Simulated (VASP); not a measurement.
Runs of VASP 6.6.1 on SrMg3O4. The structure is that of space group P4/mmm (No. 123), or close to it. The cells are those of the table. 

```tsv
cell	k mesh	cutoff (eV)	smearing	mended	gap on the mesh (eV)	pressure (GPa)	largest force (eV/Å)
a = 3.301, b = 3.301, c = 8.980 Å, 8 atoms	6 × 6 × 2	600	gaussian 0.1 eV	-	2.08	(b)	0.08
a = 3.301, b = 3.301, c = 8.980 Å, 8 atoms	6 × 6 × 2	750	gaussian 0.1 eV	yes	2.07	-4.2	0.08
a = 3.259, b = 3.259, c = 8.875 Å, 8 atoms	8 × 8 × 4	600	gaussian 0.02 eV	-	2.18	0.4	0.02
a = 3.259, b = 3.259, c = 8.875 Å, 8 atoms	8 × 8 × 4	750	gaussian 0.05 eV	yes	(c)	(a)	0.03
```

Alike in all rows: task single point; level PBEsol; potentials or basis VASP PAW PBE potentials, release 64 (Sr_sv, Mg_sv, O); no spin polarisation.

Task: Fill in the values left out.

Result: (a) 0.2; (b) -4.1; (c) 2.17.

Caveats: the PAW data sets were made with another functional, which shifts forces and pressure a little; the cutoff is under 1.25 times the usual one of these potentials, so pressure, stress and relaxed cells hold a basis-set (Pulay) error (at least some runs); the cell stands under tension (at least some runs).

A k mesh can miss the band edges, and the runs leave out spin-orbit coupling on Sr.

Checking the settings:

There is a fault in the input of some of the VASP runs behind these results. With these potentials the plane-wave cutoff is too low for an accurate stress. An incomplete basis shows most in the stress, where it acts as a false pressure (Pulay stress), and so also in a relaxed cell. The usual choice for stresses is about 1.3 times the largest ENMAX.

Each run in the table below was done again with the change shown and all else as before. No other runs are compared here.

| run | change | quantity | first run | second run |
| --- | --- | --- | --- | --- |
| SrMg3O4, PBEsol, 6×6×2 mesh, Sr_sv Mg_sv | ENCUT 600 → 650 | pressure (GPa) | -4.11 | -4.32 |
| SrMg3O4, PBEsol, 8×8×4 mesh, Sr_sv Mg_sv | ENCUT 600 → 650 | gap on the k mesh (eV) | 2.18 | 2.18 |

As far as this setting goes, the second runs' values are the better ones. The other settings and the input cells are as before, and weren't tested. What the text above works out from the first values needs another look.

All runs used VASP 6.6.1, the later ones in a build with local bug fixes that don't change this comparison. The second runs took 115 s to 180 s each on one core of an Intel Xeon, on a shared host.

The runs were started with:

```sh
cat potpaw_PBE.64/Sr_sv/POTCAR potpaw_PBE.64/Mg_sv/POTCAR potpaw_PBE.64/O/POTCAR > POTCAR
mpirun -np 1 vasp_std > vasp.out
```
